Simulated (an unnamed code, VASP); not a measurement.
# MgS: VASP beside the unnamed code

```
S Mg
1.0
     0.00000    2.54854    2.54854
     2.54854    0.00000    2.54854
     2.54854    2.54854    0.00000
S Mg
1 1
Direct
  0.50000 0.50000 0.50000
  0.00000 0.00000 0.00000
```

Alike in both runs: task single point; functional LDA; k mesh 9 × 9 × 9; occupations fermi-dirac, width 0.05 eV; no spin polarisation.

|  | VASP | unnamed code |
| --- | --- | --- |
| version | VASP 6.6.1 | unnamed code |
| potentials or method | VASP PAW LDA potentials, release 64 (S, Mg_sv) | unnamed-code PAW |
| plane-wave cutoff (eV) | 600 | 420 |
| valence electrons in the cell | 16 | 16 |

|  | VASP | unnamed code | unnamed code less VASP |
| --- | --- | --- | --- |
| gap on the k mesh at the Fermi level (eV) | 2.86 | 2.82 | -0.038 |
| least direct gap on the mesh (eV) | 4.02 | 3.98 | -0.037 |

LDA's correlation is that of Perdew and Zunger in VASP and of Perdew and Wang (1992) in the unnamed code.

Noted on VASP's run: the cutoff is short for stress, so the pressure is rough. Noted on the unnamed code's run: odd divisions of the mesh miss points on the zone boundary, where band edges often lie, so the gap on the mesh can be too wide.

A second look at the settings:

A setting needs another look in the VASP run above. ENCUT = 600 eV leaves little margin over the default cutoff (ENMAX) of the Mg_sv potential. An incomplete basis shows most in the stress, where it acts as a false pressure (Pulay stress), and so also in a relaxed cell. The usual choice for stresses is about 1.3 times the largest ENMAX.

The run was repeated with this line in the INCAR, all else as before:

```
ENCUT = 650
```

|  | first run | second run |
| --- | --- | --- |
| pressure (GPa) | 1.65 | 1.50 |
| gap on the k mesh (eV) | 2.86 | 2.85 |

Here the changes are small in absolute terms, which could only be known by checking.

Both runs used VASP 6.6.1, the later one in a build with local bug fixes that don't change this comparison.

Command lines:

- VASP: `mpirun -np 1 vasp_std > vasp.out`
- unnamed code: `dft run input.yaml --threads 2 --pin off --max-ram 5632MiB --backend cpu --events-out ev --progress --plain --runs-dir out`
